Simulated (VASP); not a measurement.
# TiSn (P1) in VASP: relaxation of cell and atoms with PBE

Aim: the relaxation of cell and atoms of TiSn with PBE.

Everything below comes from runs of VASP 6.6.1. Logs are shortened: lines on timing, memory, paths and dates and some standing lists are left out, and cuts for length are marked.

## 1. Starting point

The typed cell holds 8 atoms: a = 6.355 Å, b = 6.299 Å, c = 4.518 Å, α = 89.70°, β = 89.43°, γ = 121.28°.

The cell was built by a generator and needn't be a form met in nature.

## 2. Relaxation of cell and atoms, PBE

File INCAR:

```
SYSTEM = TiSn
PREC = Normal ; ENCUT = 520
EDIFF = 1E-5 ; ISMEAR = 0
SIGMA = 0.15 ; LREAL = Auto
LASPH = .TRUE. ; NELM = 80
ALGO = Fast ; ISIF = 3
LWAVE = .FALSE. ; LCHARG = .FALSE.
GGA = PE ; IBRION = 2
NSW = 110 ; EDIFFG = -0.03
ISYM = 0 ; KPAR = 4
```

File KPOINTS:

```
regular mesh
0
G
  4 4 5
  0 0 0
```

File POSCAR:

```
TiSn
1.0
    6.3550016500     -0.0546591100      0.0316096200
   -3.2248359900      5.4113626700      0.0169071900
    0.0230127800      0.0274996000      4.5183496000
Ti Sn
4 4
Direct
    0.0080506200      0.0367678000      0.0033044400
    0.0240542600      0.4995566900      0.9767766300
    0.5267197300      0.0341686600      0.9919798700
    0.5171513000      0.5024203400      0.9406331200
    0.3348329000      0.1951769100      0.4876327000
    0.3345076500      0.6808343900      0.4723407600
    0.7826370800      0.1537374200      0.4304040100
    0.8533218700      0.6568447000      0.5182406700
```

Potentials or basis: VASP PAW PBE potentials, release 64 (Ti_sv, Sn_d).

Run with:

```sh
cat potpaw_PBE.64/Ti_sv/POTCAR potpaw_PBE.64/Sn_d/POTCAR > POTCAR
mpirun -np 4 vasp_std > vasp.out
```

OUTCAR:

```text
SYSTEM = TiSn
   PREC = Normal
   ENCUT = 520
   EDIFF = 1E-5
   ISMEAR = 0
   LREAL = Auto
   LASPH = .TRUE.
   NELM = 80
   ISIF = 3
   GGA = PE
   IBRION = 2
   NSW = 110
   EDIFFG = -0.03
   ISYM = 0

 ion  position               nearest neighbor table
   1  0.008  0.037  0.003-   7 2.72   5 2.84   2 2.87   5 2.91   8 3.03   8 3.09   7 3.23
   2  0.024  0.500  0.977-   8 2.76   7 2.78   6 2.82   6 2.83   1 2.87   8 3.04   7 3.14
   3  0.527  0.034  0.992-   7 2.44   6 2.87   7 2.88   5 2.96   5 3.00   6 3.04
   4  0.517  0.502  0.941-   8 2.63   5 2.65   6 2.91   5 2.96   6 3.12   8 3.21
   5  0.335  0.195  0.488-   4 2.65   1 2.84   1 2.91   4 2.96   3 2.96   7 3.00   3 3.00   6 3.06
                             8 3.07   8 3.18   6 3.24   7 3.39
   6  0.335  0.681  0.472-   2 2.82   2 2.83   7 2.86   3 2.87   4 2.91   8 2.99   3 3.04   5 3.06
                             4 3.12   5 3.24   7 3.36   8 3.39
   7  0.783  0.154  0.430-   3 2.44   1 2.72   2 2.78   6 2.86   3 2.88   8 2.99   5 3.00   2 3.14
                             1 3.23   6 3.36   5 3.39   8 3.41
   8  0.853  0.657  0.518-   4 2.63   2 2.76   6 2.99   7 2.99   1 3.03   2 3.04   5 3.07   1 3.09
                             5 3.18   4 3.21   6 3.39   7 3.41

IMPORTANT INFORMATION: All symmetrisations will be switched off!
NOSYMM: (Re-)initialisation of all symmetry stuff for point group C_1.

----------------------------------------------------------------------------------------

                                     Primitive cell

  volume of cell :     154.5764

  direct lattice vectors                    reciprocal lattice vectors
     6.355001650 -0.054659110  0.031609620     0.158174012  0.094266195 -0.001379332
    -3.224835990  5.411362670  0.016907190     0.001603338  0.185755385 -0.001138711
     0.023012780  0.027499600  4.518349600    -0.001112559 -0.001354548  0.221333660

  length of vectors
     6.355315315  6.299420526  4.518491886     0.184138633  0.185765794  0.221340601

  position of ions in fractional coordinates (direct lattice)
     0.008050620  0.036767800  0.003304440
     0.024054260  0.499556690  0.976776630
     0.526719730  0.034168660  0.991979870
     0.517151300  0.502420340  0.940633120
     0.334832900  0.195176910  0.487632700
     0.334507650  0.680834390  0.472340760
     0.782637080  0.153737420  0.430404010
     0.853321870  0.656844700  0.518240670

  ion indices of the primitive-cell ions
   primitive index   ion index
                 1           1
                 2           2
                 3           3
                 4           4
                 5           5
                 6           6
                 7           7
                 8           8

----------------------------------------------------------------------------------------

 KPOINTS: regular mesh

Automatic generation of k-mesh.
 Grid dimensions read from file:
 generate k-points for:    4    4    5

 Generating k-lattice:

  Cartesian coordinates                     Fractional coordinates (reciprocal lattice)
     0.039543503  0.023566549 -0.000344833     0.250000000  0.000000000  0.000000000
     0.000400835  0.046438846 -0.000284678     0.000000000  0.250000000 -0.000000000
    -0.000222512 -0.000270910  0.044266732     0.000000000  0.000000000  0.200000000

  Length of vectors
     0.046034658  0.046441449  0.044268120

  Shift w.r.t. Gamma in fractional coordinates (k-lattice)
     0.000000000  0.000000000  0.000000000

 Subroutine IBZKPT returns following result:
 ===========================================

 Found     42 irreducible k-points:

 Following reciprocal coordinates:
            Coordinates               Weight
  0.000000  0.000000  0.000000      1.000000
  0.250000 -0.000000  0.000000      2.000000
  0.500000 -0.000000  0.000000      1.000000
[... 41 lines left out ...]
   LREAL  =      T    real-space projection
   EDIFFG = -.3E-01   stopping-criterion for IOM
   NSW    =    110    number of steps for IOM
   IBRION =      2    ionic relax: 0-MD 1-quasi-New 2-CG
   NFREE  =      1    steps in history (QN), initial steepest desc. (CG)
   ISIF   =      3    stress and relaxation
   ISYM   =      0    0-nonsym 1-usesym 2-fastsym
   POTIM  = 0.5000    time-step for ionic-motion
   TEBEG  =    0.0;   TEEND  =   0.0 temperature during run
   PSTRESS=    0.0 pullay stress
   NELECT =     104.0000    total number of electrons
   NUPDOWN=      -1.0000    fix difference up-down
   EMIN   =  10.00;   EMAX   =-10.00  energy-range for DOS
   EFERMI =   0.00;   METHOD = LEGACY
   ISMEAR =     0;   SIGMA  =   0.15  broadening in eV -4-tet -1-fermi 0-gaus
   EFERMI_NEDOS =   21; number of points for ismear=-14 and -15
   IALGO  =     68    algorithm
   IMIX   =      4    mixing-type and parameters
     AMIX     =   0.40;   BMIX     =  1.00
     AMIX_MAG =   1.60;   BMIX_MAG =  1.00
  volume/ion in A,a.u.               =      19.32       130.39
  Fermi-wavevector in a.u.,A,eV,Ry     =   1.434514  2.710839 27.998499  2.057832
  Thomas-Fermi vector in A             =   2.553914
   LORBIT       =      0    0 simple, 1 ext, 2 COOP (PROOUT), +10 PAW based schemes
   GGA     = PE    functional components
   LHFCALC =     F    Hartree Fock is set to
   AEXX    =    0.0000 exact exchange contribution
   IVDW    =     0    specifies the selected vdW correction
   LEPSILON=     F    determine dielectric tensor
   LRPA    =     F    only Hartree local field effects (RPA)
 conjugate gradient relaxation of ions
 non-spin polarized calculation
 RMM-DIIS sequential band-by-band and
 Gauss-broadening in eV      SIGMA  =   0.15
  energy-cutoff  :      520.00
  volume of cell :      154.58
 maximum number of plane-waves:      4199
   NGX = 23   NGY = 23   NGZ = 17

--------------------------------------- Ionic step        1  -------------------------------------------

 number of electron     104.0000026 magnetization

 Free energy of the ion-electron system (eV)
  ---------------------------------------------------
  ext. energy  EPLUGINS =         0.00000000
  ---------------------------------------------------
  free energy    TOTEN  =       -46.72599915 eV

  energy without entropy =      -46.64228455  energy(sigma->0) =      -46.68414185

------------------------ aborting loop because EDIFF is reached ----------------------------------------

  FORCE on cell =-STRESS in cart. coord.  units (eV):
  Direction    XX          YY          ZZ          XY          YZ          ZX
  --------------------------------------------------------------------------------------
  -------------------------------------------------------------------------------------
  Total        7.0968696      7.3924717     11.4257736      2.2091025      0.5285462      0.1886116
  in kB       73.5587476     76.6226498    118.4276506     22.8972525      5.4783590      1.9549510
  external PRESSURE =      89.5363493 kB  Pullay stress =       0.0000000 kB
[... 29 lines left out ...]
--------------------------------------- Ionic step        2  -------------------------------------------

 number of electron     103.9999985 magnetization

------------------------ aborting loop EDIFF was not reached (unconverged)  ----------------------------

  FORCE on cell =-STRESS in cart. coord.  units (eV):
  Direction    XX          YY          ZZ          XY          YZ          ZX
  --------------------------------------------------------------------------------------
  -------------------------------------------------------------------------------------
  Total       -8.9606975     -7.6454461    -10.8163100     -0.4033194     -0.6925643     -0.7084471
  in kB      -79.7822096    -68.0717748    -96.3037876     -3.5909829     -6.1662959     -6.3077097
  external PRESSURE =     -81.3859240 kB  Pullay stress =       0.0000000 kB
[... 29 lines left out ...]
--------------------------------------- Ionic step        3  -------------------------------------------

 number of electron     103.9999983 magnetization

------------------------ aborting loop EDIFF was not reached (unconverged)  ----------------------------

  FORCE on cell =-STRESS in cart. coord.  units (eV):
  Direction    XX          YY          ZZ          XY          YZ          ZX
  --------------------------------------------------------------------------------------
  -------------------------------------------------------------------------------------
  Total       -4.4620406     -3.2504818     -4.8212987      0.2928940     -0.5706050     -0.6621274
  in kB      -41.9439948    -30.5551217    -45.3210862      2.7532574     -5.3637915     -6.2241184
  external PRESSURE =     -39.2734009 kB  Pullay stress =       0.0000000 kB
[... 23 lines left out ...]
  FREE ENERGIE OF THE ION-ELECTRON SYSTEM (eV)
  ---------------------------------------------------
  free  energy   TOTEN  =       -47.9146190727 eV

  energy  without entropy=      -47.8329009327  energy(sigma->0) =      -47.87376000

[... ionic steps 4 to 13 ...]

--------------------------------------- Ionic step       14  -------------------------------------------

 number of electron     104.0000000 magnetization

------------------------ aborting loop because EDIFF is reached ----------------------------------------
[... 79 lines left out ...]
--------------------------------------- Ionic step       16  -------------------------------------------

 number of electron     103.9999989 magnetization

 Free energy of the ion-electron system (eV)
  ---------------------------------------------------
  ext. energy  EPLUGINS =         0.00000000
  ---------------------------------------------------
  free energy    TOTEN  =       -48.46333199 eV

  energy without entropy =      -48.38360525  energy(sigma->0) =      -48.42346862

 E-fermi :   9.4375     XC(G=0): -11.3573

 val. band max:        9.4090956726   @ k =   0.2500  -0.0000   0.4000
 cond. band min:       9.4815241180   @ k =   0.0000   0.5000   0.2000
 fundamental gap:      0.0724284454
 Fermi energy:         9.4375496975

 k-point     1 :       0.0000    0.0000    0.0000
  band No.  band energies     occupation
      1     -47.5633      2.00000
      2     -47.5360      2.00000
      3     -47.5357      2.00000
      4     -47.5346      2.00000
      5     -23.9365      2.00000
      6     -23.9050      2.00000
[... 1549 lines left out ...]
     61      11.3529      0.00000
     62      11.5047      0.00000

 [... further k-points ...]
[... 5 lines left out ...]
  --------------------------------------------------------------------------------------
  -------------------------------------------------------------------------------------
  Total        0.1397312      0.1140620      0.1505066      0.0283303      0.0408439      0.0002709
  in kB        1.3959457      1.1395049      1.5035941      0.2830261      0.4080394      0.0027068
  external PRESSURE =       1.3463482 kB  Pullay stress =       0.0000000 kB
[... 23 lines left out ...]
  FREE ENERGIE OF THE ION-ELECTRON SYSTEM (eV)
  ---------------------------------------------------
  free  energy   TOTEN  =       -48.4633319904 eV

  energy  without entropy=      -48.3836052518  energy(sigma->0) =      -48.42346862

 reached required accuracy - stopping structural energy minimisation
```

It took 51 min on 4 MPI ranks of Intel Xeon Platinum 8259CL at 2.50GHz (Skylake/Cascade Lake), shared host; peak memory 0.37 GiB.

Results:

```
Free energy                            : -48.4633 eV
Relaxed volume                         : 20.05 Å³/atom
Relaxed cell                           : a = 6.335 Å, b = 6.344 Å, c = 4.609 Å, α = 90.08°, β = 90.00°, γ = 120.03°
Space group after relaxing (to 0.05 Å) : P-6m2 (No. 187)
Energy gained by relaxing              : 217.2 meV/atom
Ionic steps                            : 16
Pressure after relaxing                : 0.1 GPa
Largest force after relaxing           : 0.026 eV/Å
Band gap on the k mesh                 : none (metal or under the smearing width)
```

Forces in eV/Å, atoms in the order of the input:
```
Ti   0.002  0.025 -0.008
Ti   0.008 -0.009  0.000
Ti   0.007  0.011  0.000
Ti  -0.005  0.001 -0.010
Sn   0.015 -0.015  0.004
Sn  -0.009 -0.012  0.020
Sn  -0.008  0.008 -0.002
Sn  -0.010 -0.009 -0.005
```

The path:
| step | energy change (eV) | largest force (eV/Å) | pressure (GPa) | volume (Å³) |
| --- | --- | --- | --- | --- |
| 1 | 0.0000 | 4.6465 | 8.95 | 154.58 |
| 2 | -0.9173 | 0.6360 | -8.14 | 179.95 |
| 3 | -1.1886 | 1.1659 | -3.93 | 170.44 |
| 4 | -1.5228 | 0.7486 | -0.22 | 162.11 |
| 5 | -1.5541 | 0.6599 | 1.69 | 158.85 |
| 6 | -1.6417 | 0.4558 | 0.25 | 160.74 |
| 7 | -1.6534 | 0.4694 | -0.41 | 161.71 |
| 8 | -1.6973 | 0.2946 | -0.09 | 160.93 |
| 9 | -1.7181 | 0.2114 | 0.50 | 159.89 |
| 10 | -1.7267 | 0.1294 | -0.58 | 161.59 |
| 11 | -1.7268 | 0.1435 | -0.51 | 161.51 |
| 12 | -1.7342 | 0.1027 | 0.02 | 160.55 |
| 13 | -1.7346 | 0.1037 | 0.18 | 160.26 |
| 14 | -1.7367 | 0.0581 | -0.06 | 160.68 |
| 15 | -1.7368 | 0.0461 | -0.11 | 160.76 |
| 16 | -1.7373 | 0.0263 | 0.13 | 160.37 |

Final structure:
```
CELL_PARAMETERS angstrom
6.33488 -0.00318 -0.00038
-3.17240 5.49415 -0.00412
0.00006 -0.00375 4.60917
ATOMIC_POSITIONS crystal
Ti 0.00495 0.01005 0.97776
Ti 0.00590 0.51180 0.97770
Ti 0.50456 0.01096 0.97749
Ti 0.50627 0.51159 0.97794
Sn 0.33892 0.17954 0.47762
Sn 0.34067 0.67927 0.47719
Sn 0.83916 0.17802 0.47782
Sn 0.84085 0.67829 0.47780
```

Levels at points of the mesh, in eV from the Fermi level:
| k point | band 50 | band 51 | band 52 | band 53 | band 54 | band 55 |
| --- | --- | --- | --- | --- | --- | --- |
| (0.00, 0.00, 0.00) | -0.87 | -0.87 | 0.70 | 0.72 | 1.29 | 1.30 |
| (0.50, 0.00, 0.00) | -1.14 | -0.52 | -0.52 | 0.53 | 0.54 | 1.14 |
| (0.00, 0.50, 0.00) | -1.14 | -0.54 | -0.52 | 0.53 | 0.54 | 1.14 |
| (0.50, 0.50, 0.00) | -1.14 | -0.54 | -0.52 | 0.53 | 0.54 | 1.14 |

The «fundamental gap» in VASP's log is the distance between the sampled levels on either side of the Fermi energy, which even a metal has on a finite mesh.

Checking the settings:

There is a warning in the output of the VASP run above:

```
You have a (more or less) 'small supercell' and for smaller cells
it is recommended to use the reciprocal-space projection scheme!
The real-space optimization is not efficient for small cells and it
is also less accurate ...
Therefore, set LREAL=.FALSE. in the INCAR file.
```

LREAL = Auto evaluates the projectors on a real-space grid. That approximation is meant to save time in large cells, and LREAL = .FALSE. avoids its error.

So the calculation was run again with this line in the INCAR, and nothing else changed:

```
LREAL = .FALSE.
```

The warning no longer appears.

|  | first run | second run |
| --- | --- | --- |
| energy per atom, σ → 0 (eV) | -6.0529 | -6.0521 |
| relaxed volume per atom (Å³) | 20.05 | 20.07 |
| relaxed length of the first cell vector (Å) | 6.335 | 6.338 |
| relaxed length of the second cell vector (Å) | 6.344 | 6.343 |
| relaxed length of the third cell vector (Å) | 4.609 | 4.612 |

Here the values hardly move, which could only be known by checking.

Both runs used VASP 6.6.1, the later one in a build with local bug fixes. The second took 112 min on one core of an Intel Xeon 6975P-C, on a shared host.
